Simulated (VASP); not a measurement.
# SnO2 (Fm-3m) in VASP: G0W0 quasiparticle levels with PBE

Aim: the G0W0 quasiparticle levels of SnO2 with PBE.

All numbers are computed with VASP 6.6.1; they aren't measurements. Logs are shortened: lines on timing, memory, paths and dates and some standing lists are left out, and cuts for length are marked.

## Step 1: The cell of the first run

Symmetry: Fm-3m, No. 225, cubic system. The conventional cell has a = 5.067 Å, b = 5.067 Å, c = 5.067 Å, α = 90.00°, β = 90.00°, γ = 90.00°. Within 2.9 Å of Sn (site symmetry m-3m) lie 8 O at 2.19 Å. O (site symmetry -43m) has 4 Sn at 2.19 Å and 6 O at 2.53 Å within 2.9 Å.

## Step 2: G0W0 quasiparticle levels, PBE

POSCAR reads:

```
SnO2
1.0
    0.0000000000      2.5334672578      2.5334672578
    2.5334672578      0.0000000000      2.5334672578
    2.5334672578      2.5334672578      0.0000000000
Sn O
1 2
Direct
    0.0000000000      0.0000000000      0.0000000000
    0.7500000000      0.7500000000      0.7500000000
    0.2500000000      0.2500000000      0.2500000000
```

INCAR.step1 reads:

```
  ALGO = Normal
  EDIFF = 1E-8
  ENCUT = 500
  GGA = PE
  ISMEAR = 0
  LASPH = True
  LCHARG = False
  LREAL = False
  LWAVE = True
  NELM = 100
  PREC = Accurate
  SIGMA = 0.01
```

INCAR.step2 reads:

```
  ALGO = Exact
  EDIFF = 1E-8
  ENCUT = 500
  GGA = PE
  ISMEAR = 0
  ISTART = 1
  LASPH = True
  LCHARG = False
  LOPTICS = True
  LREAL = False
  LWAVE = True
  NBANDS = 110
  NELM = 1
  PREC = Accurate
  SIGMA = 0.01
```

INCAR.step3 reads:

```
  ALGO = EVGW0
  EDIFF = 1E-8
  ENCUT = 500
  ENCUTGW = 120.0
  GGA = PE
  ISMEAR = 0
  ISTART = 1
  LASPH = True
  LCHARG = False
  LREAL = False
  LWAVE = False
  NBANDS = 110
  NBANDSGW = 21
  NELMGW = 1
  NOMEGA = 96
  OMEGAMAX = 20
  PREC = Accurate
  PRECFOCK = Fast
  SIGMA = 0.01
```

KPOINTS reads:

```
k-points
0
Gamma
  6 6 6
```

Potentials or basis: VASP PAW PBE potentials, release 64 (Sn_d_GW, O_GW).

Run with:

```bash
$ cat potpaw_PBE.64/Sn_d_GW/POTCAR potpaw_PBE.64/O_GW/POTCAR > POTCAR
$ cp INCAR.step1 INCAR
$ mpirun -np 1 vasp_std > vasp.out
$ cp INCAR.step2 INCAR
$ mpirun -np 1 vasp_std > vasp.out
$ cp INCAR.step3 INCAR
$ mpirun -np 1 vasp_std > vasp.out
```

OUTCAR:

```text
EDIFF = 1E-8
   ENCUT = 500
   ENCUTGW = 120.0
   GGA = PE
   ISMEAR = 0
   ISTART = 1
   LASPH = True
   LREAL = False
   NELMGW = 1
   PREC = Accurate
   PRECFOCK = Fast

 ion  position               nearest neighbor table
   1  0.000  0.000  0.000-   2 2.19   2 2.19   2 2.19   2 2.19   3 2.19   3 2.19   3 2.19   3 2.19

   2  0.750  0.750  0.750-   1 2.19   1 2.19   1 2.19   1 2.19
   3  0.250  0.250  0.250-   1 2.19   1 2.19   1 2.19   1 2.19

  LATTYP: Found a face centered cubic cell.
 ALAT       =     5.0669345156

  Lattice vectors:

 A1 = (   0.0000000000,   2.5334672578,   2.5334672578)
 A2 = (   2.5334672578,   0.0000000000,   2.5334672578)
 A3 = (   2.5334672578,   2.5334672578,   0.0000000000)

Analysis of symmetry for initial positions (statically):
=====================================================================
 Subroutine PRICEL returns:
 Original cell was already a primitive cell.

 Routine SETGRP: Setting up the symmetry group for a
 face centered cubic supercell.

 Subroutine GETGRP returns: Found 48 space group operations
 (whereof 48 operations were pure point group operations)
 out of a pool of 48 trial point group operations.

The static configuration has the point symmetry O_h .

Analysis of symmetry for dynamics (positions and initial velocities):
=====================================================================
 Subroutine PRICEL returns:
 Original cell was already a primitive cell.

 Routine SETGRP: Setting up the symmetry group for a
 face centered cubic supercell.

 Subroutine GETGRP returns: Found 48 space group operations
 (whereof 48 operations were pure point group operations)
 out of a pool of 48 trial point group operations.

The dynamic configuration has the point symmetry O_h .

 Subroutine INISYM returns: Found 48 space group operations
 (whereof 48 operations are pure point group operations),
 and found     1 'primitive' translations

----------------------------------------------------------------------------------------

                                     Primitive cell

  volume of cell :      32.5219

  direct lattice vectors                    reciprocal lattice vectors
     0.000000000  2.533467258  2.533467258    -0.197357988  0.197357988  0.197357988
[... 40 lines left out ...]

 Found     16 irreducible k-points:

 Following reciprocal coordinates:
            Coordinates               Weight
  0.000000  0.000000  0.000000      1.000000
  0.166667  0.000000  0.000000      8.000000
  0.333333  0.000000  0.000000      8.000000
  0.500000  0.000000  0.000000      4.000000
  0.166667  0.166667  0.000000      6.000000
  0.333333  0.166667  0.000000     24.000000
[... 8 lines left out ...]
 -0.333333  0.333333  0.166667     24.000000
 -0.333333  0.500000  0.166667     12.000000
   k-points           NKPTS =     16   k-points in BZ     NKDIM =    216   number of bands    NBANDS=    110
   number of dos      NEDOS =    301   number of ions     NIONS =      3
   total plane-waves  NPLWV =  21952
   dimension x,y,z NGX =    28 NGY =   28 NGZ =   28
   dimension x,y,z NGXF=    56 NGYF=   56 NGZF=   56
   ions per type =               1   2
   NGX,Y,Z   is equivalent  to a cutoff of  12.99, 12.99, 12.99 a.u.
   NGXF,Y,Z  is equivalent  to a cutoff of  25.98, 25.98, 25.98 a.u.
 SYSTEM =  unknown system
   PREC   = accura    normal or accurate (medium, high low for compatibility)
   ISTART =      1    job   : 0-new  1-cont  2-samecut
   ICHARG =      0    charge: 1-file 2-atom 10-const
   ISPIN  =      1    spin polarized calculation?
   LNONCOLLINEAR =      F non collinear calculations
   LSORBIT =      F    spin-orbit coupling
   LASPH  =      T    aspherical Exc in radial PAW
   ENCUT  =  500.0 eV  36.75 Ry    6.06 a.u.   6.53  6.53  6.53*2*pi/ulx,y,z
   NELM   =     60;   NELMIN=  2; NELMDL=  0     # of ELM steps
   EDIFF  = 0.1E-07   stopping-criterion for ELM
   LREAL  =      F    real-space projection
   EDIFFG = 0.1E-06   stopping-criterion for IOM
   NSW    =      0    number of steps for IOM
   IBRION =     -1    ionic relax: 0-MD 1-quasi-New 2-CG
   NFREE  =      0    steps in history (QN), initial steepest desc. (CG)
   ISIF   =      0    stress and relaxation
   ISYM   =      3    0-nonsym 1-usesym 2-fastsym
   POTIM  = 0.5000    time-step for ionic-motion
   TEBEG  =    0.0;   TEEND  =   0.0 temperature during run
   PSTRESS=    0.0 pullay stress
   NELECT =      26.0000    total number of electrons
   NUPDOWN=      -1.0000    fix difference up-down
   EMIN   =  10.00;   EMAX   =-10.00  energy-range for DOS
   EFERMI =   0.00;   METHOD = LEGACY
   ISMEAR =     0;   SIGMA  =   0.01  broadening in eV -4-tet -1-fermi 0-gaus
   EFERMI_NEDOS =   21; number of points for ismear=-14 and -15
   IALGO  =     38    algorithm
   IMIX   =      4    mixing-type and parameters
     AMIX     =   0.40;   BMIX     =  1.00
     AMIX_MAG =   1.60;   BMIX_MAG =  1.00
  volume/ion in A,a.u.               =      10.84        73.16
  Fermi-wavevector in a.u.,A,eV,Ry     =   1.519407  2.871262 31.410358  2.308596
  Thomas-Fermi vector in A             =   2.628397
   LORBIT       =      0    0 simple, 1 ext, 2 COOP (PROOUT), +10 PAW based schemes
   GGA     = PE    functional components
   LHFCALC =     T    Hartree Fock is set to
   PRECFOCK=fast      Normal, Fast or Accurate (Low or Medium for compatibility)
   ENCUT4O =  -1.0   cutoff for four orbital integrals eV
   NKREDX  =     1    reduce k-point grid by
   NKREDY  =     1    reduce k-point grid by
   NKREDZ  =     1    reduce k-point grid by
   AEXX    =    1.0000 exact exchange contribution
   HFSCREEN=    0.0000 screening length (either q_TF or 0.3 A-1)
   HFSCREENC=   0.0000 screening length for correlation (either q_TF or 0.3 A-1)
   ENCUTFOCK=  -1.0 apply spherical cutoff to Coloumb kernel
   IVDW    =     0    specifies the selected vdW correction
   LEPSILON=     F    determine dielectric tensor
   LRPA    =     F    only Hartree local field effects (RPA)
   LRPAFORCE           =     F    calculate RPA forces
   ENCUTGW             = 120.0    cutoff for response function in eV
   ENCUTGWSOFT         =  96.0    soft cutoff for Coulomb kernel in GW response function in eV
   ENCUTLF             =  -1.0    cutoff for local field effects
   NELMGW              =     1    number of iterations in solving QP/BSE equation
   NELMHF              =     1    number of iterations in the inner HF iteration
   NKREDLFX            =     1    NKREDLFY  =   1   NKREDLFZ  =   1
 non-spin polarized calculation
 Gauss-broadening in eV      SIGMA  =   0.01
  energy-cutoff  :      500.00
  volume of cell :       32.52
 maximum number of plane-waves:       869
 NGX is ok and might be reduce to    28
  NGX = 16; NGY = 16; NGZ = 16
   NGX = 13   NGY = 13   NGZ = 13
 maximum number of plane-waves:       113
 NGX is ok and might be reduce to    14

 QP shifts <psi_nk| G(iteration)W_0 |psi_nk>: iteration 1
 for sc-GW calculations column KS-energies equals QP-energies in previous step
 and V_xc(KS)=  KS-energies - (<T + V_ion + V_H > + <T+V_H+V_ion>^1  + <V_x>^1)

 k-point   1 :       0.0000    0.0000    0.0000
  band No.  KS-energies  QP-energies   sigma(KS)   V_xc(KS)     V^pw_x(r,r')   Z            occupation Imag(sigma)

      1     -14.5305     -17.4862     -21.3437     -17.4344     -27.2752       0.7561       2.0000       0.3839
      2     -14.5305     -17.4862     -21.3437     -17.4344     -27.2752       0.7561       2.0000       0.3839
      3     -14.5305     -17.4862     -21.3437     -17.4344     -27.2752       0.7561       2.0000       0.3839
      4     -14.3756     -17.2378     -21.2566     -17.4575     -27.0288       0.7534       2.0000       0.2139
      5     -14.3756     -17.2378     -21.2566     -17.4575     -27.0288       0.7534       2.0000       0.2139
      6     -13.6710     -14.4382     -18.9510     -17.6418     -29.3997       0.5860       2.0000       1.2536
[... 388 lines left out ...]
     20      24.1232      25.1456     -10.7532     -12.0345      -5.2582       0.7980       0.0000      -0.1800
     21      24.7408      25.7743     -11.7162     -13.0343      -5.9204       0.7841       0.0000      -0.3352
```

It took 34 min on 1 thread of AMD EPYC 7R43 (Zen 3), shared host; peak memory 0.65 GiB.

What came out:

```
Quasiparticle gap                                   : 1.08 eV
Least direct quasiparticle gap                      : 2.56 eV
Band gap of the starting levels on the mesh         : 0.30 eV
Least direct gap of the starting levels on the mesh : 1.68 eV
```

Caveat: screening cutoff and mesh are small and nothing is extrapolated, so the quasiparticle values aren't converged; spin-orbit coupling is left out, which moves the levels of the heavy elements.

Refining the calculation:

The output of the VASP run above holds a warning:

```
Automatic setting of frequency mesh for GW failed. Frequency mesh
properly not suitable for determining QP energies. Consider
increasing number of kpoints.
```

The frequency grid, with NOMEGA = 96 and OMEGAMAX = 20, is too coarse for a Kohn–Sham gap of 0.30 eV. The warning speaks of k-points, but it appears when OMEGAMAX/NOMEGA is more than about half the Kohn–Sham gap, and a denser frequency grid ends it on the same k mesh.

The run was repeated with this line in the INCAR, all else as before:

```
NOMEGA = 192
```

The warning no longer appears. A third run, with NOMEGA = 288, tests whether that is enough.

|  | first run | second run | third run |
| --- | --- | --- | --- |
| quasiparticle gap (eV) | 1.08 | 1.08 | 1.07 |
| least direct quasiparticle gap (eV) | 2.56 | 2.55 | 2.55 |

Here the coarse grid did little harm: the three values of the gap lie within 0.01 eV, and those of the direct gap within 0.01 eV. That could only be known by checking. The k mesh, the bands and the response cutoff are unchanged, so this says nothing about their convergence.

All runs used VASP 6.6.1, the later ones in a build with local bug fixes that don't change this comparison. The second took 11 min on one core of an Intel Xeon 6975P-C, on a shared host.
